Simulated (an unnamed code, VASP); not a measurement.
# SiO2: VASP beside the unnamed code, part 2 of 2

Wanted: the spread between two codes on one cell, functional and k mesh. Of the first pair: The structure shown is the start of the unnamed-code relaxation below; VASP solves that cell, so the two are compared at the walk's first step.

VASP 6.6.1 and the unnamed code.

So far: The starting structure; the unnamed code: relaxation, PBE; VASP: single point, PBE, start cell, pair 1.

**3. VASP: single point, PBE, start cell, pair 1 (continued)**

Level of this step: PBE; plane waves and PAW (Si, O) (VASP).

Numbers of over 12 decimals in the logs are rounded to 6 here.

From OUTCAR (step 3):

```text
ion  position               nearest neighbor table
   1  0.333  0.333  0.328-   2 1.93   2 1.93   3 1.93   2 1.93   3 1.93   3 1.93
   2  0.000  0.000  0.295-   1 1.93   1 1.93   1 1.93
   3  0.667  0.667  0.362-   1 1.93   1 1.93   1 1.93

  LATTYP: Found a hexagonal cell.
 ALAT       =     2.9334426127
 C/A-ratio  =     9.3691347092

 Subroutine GETGRP returns: Found 12 space group operations
 (whereof  6 operations were pure point group operations)

The static configuration has the point symmetry C_3v.
 The point group associated with its full space group is D_3d.

 Found     14 irreducible k-points:

   k-points           NKPTS =     14   k-points in BZ     NKDIM =     14   number of bands    NBANDS=     14

   dimension x,y,z NGX =    24 NGY =   24 NGZ =  210
   dimension x,y,z NGXF=    48 NGYF=   48 NGZF=  420

   ENCUT  =  520.0 eV  38.22 Ry    6.18 a.u.   5.45  5.45 51.10*2*pi/ulx,y,z

   NELECT =      16.0000    total number of electrons

 k-points in reciprocal lattice and weights: Automatic mesh
   0.00000000  0.00000000  0.00000000       0.010
   0.10000000  0.00000000  0.00000000       0.060
   0.20000000  0.00000000  0.00000000       0.060
   0.30000000  0.00000000  0.00000000       0.060
   0.40000000 -0.00000000  0.00000000       0.060
   0.50000000 -0.00000000  0.00000000       0.030
   0.20000000  0.10000000  0.00000000       0.060
   0.30000000  0.10000000  0.00000000       0.120
   0.40000000  0.10000000  0.00000000       0.120
[...]
-0.40000000  0.20000000  0.00000000       0.060
  -0.40000000  0.30000000  0.00000000       0.060

 dipolmoment           0.000000      0.000000     -0.000003 electrons x Angstroem

 average (electrostatic) potential at core
       1 -95.9075       2 -80.5553       3 -80.5553

 E-fermi :  -4.8837

 k-point     1 :       0.0000    0.0000    0.0000
  band No.  band energies     occupation
    ...
      4      -8.8013      2.00000
      5      -8.8013      2.00000
      6      -8.0348      2.00000
      7      -8.0348      2.00000
      8      -7.2444      2.00000
      9      -2.9672      0.00000
     10      -0.3921      0.00000
     11       1.6217      0.00000
     12       1.6524      0.00000
     13       1.9771      0.00000
    ...

 k-point     2 :       0.1000    0.0000    0.0000
  band No.  band energies     occupation
    ...
      4      -9.5493      2.00000
      5      -9.0643      2.00000
      6      -8.3730      2.00000
      7      -7.9397      2.00000
      8      -6.9975      2.00000
      9      -2.3665      0.00000
     10      -0.0237      0.00000
     11       1.8287      0.00000
     12       1.8517      0.00000
     13       2.1868      0.00000
    ...

 k-point     3 :       0.2000    0.0000    0.0000
  band No.  band energies     occupation
    ...
      4     -10.5611      2.00000
      5      -9.5551      2.00000
      6      -8.8213      2.00000
      7      -7.8757      2.00000
      8      -6.8127      2.00000
      9      -1.2807      0.00000
     10       0.6826      0.00000
     11       2.2474      0.00000
     12       2.5470      0.00000
     13       2.8325      0.00000
    ...

  Total       -8.2741549     -8.2741539     -2.4041799      0.0000016     -0.0000000     -0.0000000
  in kB      -64.7248777    -64.7248696    -18.8067845      0.0000127     -0.0000000     -0.0000000
  external PRESSURE =     -49.4188440 kB  Pullay stress =       0.0000000 kB

  energy-cutoff  :      520.00
  volume of cell :      204.82
      direct lattice vectors                 reciprocal lattice vectors
     2.933443000  0.000000000  0.000000000     0.340896346 -0.196816542  0.000000000
     1.466721000  2.540436000  0.000000000     0.000000000  0.393633219  0.000000000
     0.000000000  0.000000000 27.483819000     0.000000000  0.000000000  0.036385045

 POSITION                                       TOTAL-FORCE (eV/Angst)
 -----------------------------------------------------------------------------------
      1.46672      0.84681      9.01537         0.000000      0.000000      0.000000
      0.00000      0.00000      8.09442        -0.000000      0.000000      1.278480
      2.93344      1.69362      9.93633         0.000000     -0.000000     -1.278480
 -----------------------------------------------------------------------------------
    total drift:                               -0.000458     -0.000000     -0.001728

  FREE ENERGIE OF THE ION-ELECTRON SYSTEM (eV)
  ---------------------------------------------------
  free  energy   TOTEN  =       -22.0327813898 eV

  energy  without entropy=      -22.0327813898  energy(sigma->0) =      -22.03278139

 vacuum level on the upper side and lower side of the slab         1.862         1.862

 total charge
# of ion       s       p       d       tot
------------------------------------------
    1        0.592   0.703   0.000   1.296
    2        1.564   3.460   0.000   5.024
    3        1.564   3.460   0.000   5.024
--------------------------------------------------
tot          3.721   7.624   0.000  11.344

[... 3 further parts left out ...]
```

The gap is read on the k-mesh alone, so it is an upper bound where the band edges lie off the mesh.

**4. Differences**

Known differences besides the potentials themselves: the unnamed code cuts the interaction across the vacuum, VASP repeats the sheet with a dipole correction (LDIPOL); the cutoff is 420 eV in the unnamed code and 520 eV in VASP. Total energies have different zeros and are not compared.

Forces (eV/Å; atoms numbered as in POSCAR):

| atom | unnamed code x, y, z | VASP x, y, z |
| --- | --- | --- |
| Si1 | 0.000, 0.000, 0.000 | 0.000, 0.000, 0.000 |
| O2 | 0.000, 0.000, 1.293 | 0.000, 0.000, 1.278 |
| O3 | 0.000, 0.000, -1.293 | 0.000, 0.000, -1.278 |

The forces differ by 6.9 meV/Å r.m.s., which is 1.1 % of the r.m.s. force of 0.603 eV/Å (both taken over all components). Where the cell holds vacuum, a pressure given here is an average over it and none of the material.

**5. The unnamed code: relaxation, PBE**

This run makes the geometry at which the two programs are then compared.

The structure compared here is the end of the unnamed-code relaxation.

This is the run of step 2 again, met here at its other cell.

**6. VASP: single point, PBE, relaxed cell, pair 2**

The same cell, functional, mesh and smearing now go to VASP, with its own data sets.

File INCAR:

```
SYSTEM = SiO2
PREC = Accurate
ENCUT = 520
EDIFF = 1E-06
NELM = 120
ISMEAR = -1
SIGMA = 0.05
LREAL = .FALSE.
ALGO = Normal
GGA = PE
NBANDS = 14
LORBIT = 11
LWAVE = .FALSE.
LCHARG = .FALSE.
ISIF = 2
LDIPOL = .TRUE.
IDIPOL = 3
DIPOL = 0.5 0.5 0.328
LVHAR = .TRUE.
LASPH = .TRUE.
GGA_COMPAT = .FALSE.
EFERMI = MIDGAP
NELMDL = -8
```

File POSCAR:

```
SiO2
1.0
    2.6982248279      0.0000000000      0.0000000000
    1.3491124140      2.3367312461      0.0000000000
    0.0000000000      0.0000000000     27.4838192996
Si O
1 2
Direct
    0.3333333333      0.3333333333      0.3280247638
    0.0000000000      0.0000000000      0.2947014985
    0.6666666667      0.6666666667      0.3613480291
```

File KPOINTS:

```
Automatic mesh
0
Gamma
10 10 1
0 0 0
```

The projector-augmented-wave data sets are Si and O (PBE family, release 64).

Started as:

```bash
$ mpirun -np 1 vasp_std
```

Output:

```text
[... set-up lines as in an earlier step ...]
 entering main loop
       N       E                     dE             d eps       ncg     rms          rms(c)
DAV:   1     0.118845405308E+03    0.11885E+03   -0.66129E+03   448   0.847E+02
DAV:   2    -0.133493203581E+02   -0.13219E+03   -0.12170E+03   634   0.190E+02
DAV:   3    -0.247382023329E+02   -0.11389E+02   -0.11305E+02   542   0.712E+01
DAV:   4    -0.249126059823E+02   -0.17440E+00   -0.17421E+00   512   0.987E+00
[...]
DAV:  22    -0.227641792634E+02   -0.57744E-05   -0.97480E-08   394   0.143E-03    0.339E-04
DAV:  23    -0.227641826437E+02   -0.33804E-05   -0.87918E-08   370   0.116E-03    0.156E-04
DAV:  24    -0.227641829505E+02   -0.30680E-06   -0.14910E-08   406   0.580E-04
   1 F= -.22764183E+02 E0= -.22764183E+02  d E =0.000000E+00
```

Parts of OUTCAR (step 6):

```text
  Total        0.1464709      0.1464709     -0.0316329      0.0000000     -0.0000000     -0.0000000
  in kB        1.3542472      1.3542472     -0.2924732      0.0000000     -0.0000000     -0.0000000
  external PRESSURE =       0.8053404 kB  Pullay stress =       0.0000000 kB

 POSITION                                       TOTAL-FORCE (eV/Angst)
 -----------------------------------------------------------------------------------
      1.34911      0.77891      9.01537        -0.000000     -0.000000      0.000000
      0.00000      0.00000      8.09952         0.000000      0.000000     -0.012107
      2.69822      1.55782      9.93122        -0.000000      0.000000      0.012107
 -----------------------------------------------------------------------------------
    total drift:                                0.000000      0.000000     -0.000204

  FREE ENERGIE OF THE ION-ELECTRON SYSTEM (eV)
  ---------------------------------------------------
  free  energy   TOTEN  =       -22.7641829505 eV

  energy  without entropy=      -22.7641829505  energy(sigma->0) =      -22.76418295

[... 1 part as in an earlier step ...]

[... 2 further parts left out ...]
[key lines of the parts left out:]
E-fermi :  -3.5863
```

**7. Side by side**

Both answers:

| quantity | unnamed code | VASP | difference |
| --- | --- | --- | --- |
| gap on the k mesh (eV) | 6.614 | 6.588 | +0.026 |

The largest component of a force difference here is 14 meV/Å. A gap on the mesh is an upper bound, since the band edges may lie between its points. Where the cell holds vacuum, a pressure given here is an average over it and none of the material.

**8. Outcome**

```yaml
r_m_s_force_difference_single_point_pbe_start_cell_pair_1: 1.1 % of the r.m.s. force
difference_in_gap_on_the_k_mesh_single_point_pbe_relaxed_cell_pair_2: 0.026 eV
r_m_s_force_difference_single_point_pbe_relaxed_cell_pair_2: 6.6 meV/Å
```

In words: The r.m.s. force difference is 6.6 meV/Å (single point, PBE, relaxed cell, pair 2), within the 12 meV/Å picked in this series as the mark of a large difference. 1 further pair of this series is not shown here. Such differences can come from data sets, numerical settings and the points named under the comparisons, not from the functional's error against experiment.

[Lines on the potential files, build, host, timing and source positions are cut from VASP's logs without a mark.]

[Logs are printed without paths, hosts, clocks, repeated set-up lines and the standing remarks that a program may print on its own settings, such as how far it seeks lower states.]

[Hosts, paths, dates, database ids (printed as entryN), source tags and the programs' standing remarks are cut or masked in the printed files.]

[VASP runs that did not converge can be left out without a line of their own.]
